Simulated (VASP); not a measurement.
Crystal: PtWS3.

```
CELL_PARAMETERS angstrom
4.44473 0.00000 0.00000
0.00000 4.44473 0.00000
0.00000 0.00000 4.44473
ATOMIC_POSITIONS crystal
Pt 0.00000 0.00000 0.00000
W 0.50000 0.50000 0.50000
S 0.00000 0.50000 0.50000
S 0.50000 0.00000 0.50000
S 0.50000 0.50000 0.00000
```

| Quantity | Value |
| --- | --- |
| Program | VASP 6.6.1 |
| Task | relaxation of cell and atoms |
| Functional | PBE |
| Potentials or basis | VASP PAW PBE potentials, release 64 (Pt, W_sv, S) |
| Cutoff | 600 eV |
| k mesh | 4 × 4 × 4 |
| Occupations | gaussian, width 0.1 eV |
| Spin | no spin polarisation |

At the start: pressure 19.6 GPa; volume 17.56 Å³/atom.

Problem. Where does the relaxation end?

Solution. Over 4 steps the energy falls by 133.5 meV/atom and the volume is 20.05 Å³/atom (+14.2 %); space group Pm-3m (No. 221, to 0.05 Å).

The path:
```
step  energy change (eV)  largest force (eV/Å)  pressure (GPa)  volume (Å³)
   1              0.0000                0.0000           19.61        87.81
   2              0.1253                0.0000          -12.20       118.05
   3             -0.6667                0.0000           -0.48       100.63
   4             -0.6673                0.0000           -0.09       100.27
```

Final structure:
```xyz
5
Lattice="4.6457 0.0000 0.0000 0.0000 4.6457 0.0000 0.0000 0.0000 4.6457" Properties=species:S:1:pos:R:3 pbc="T T T"
Pt    0.0000    0.0000    0.0000
W     2.3228    2.3228    2.3228
S     0.0000    2.3228    2.3228
S     2.3228    0.0000    2.3228
S     2.3228    2.3228    0.0000
```

The PBE cell relaxation behind this (5 atoms in its input) took 1.9 min on one MPI rank of AMD EPYC 7R43 (Zen 3). Launch command: `mpirun -np 1 vasp_std > vasp.out`. The host was shared with other jobs, which can slow a run.

A second look at the settings:

The output of the VASP run above holds a warning:

```
Your highest band is occupied at some k-points! Unless you are
performing a calculation for an insulator or semiconductor, without
unoccupied bands, you have included TOO FEW BANDS!! Please increase
the parameter NBANDS in file INCAR to ensure that the highest band
is unoccupied at all k-points. It is always recommended to include
a few unoccupied bands to accelerate the convergence of
molecular-dynamics runs (even for insulators or semiconductors),
since the presence of unoccupied bands improves wavefunction
prediction and helps to suppress 'band-crossings'.
```

With 25 bands the highest one wasn't always empty. A run without an empty band can't tell whether further states should be occupied, and if they should, its results are off.

The run was repeated with this line in the INCAR, all else as before:

```
NBANDS = 35
```

The warning no longer appears.

|  | first run | second run |
| --- | --- | --- |
| relaxed volume per atom (Å³) | 20.05 | 20.05 |
| relaxed length of the first cell vector (Å) | 4.646 | 4.646 |

Here the values hardly move, which could only be known by checking.

Both runs used VASP 6.6.1, the later one in a build with local bug fixes. The second took 78 s on one core of an Intel Xeon 6975P-C, on a shared host.
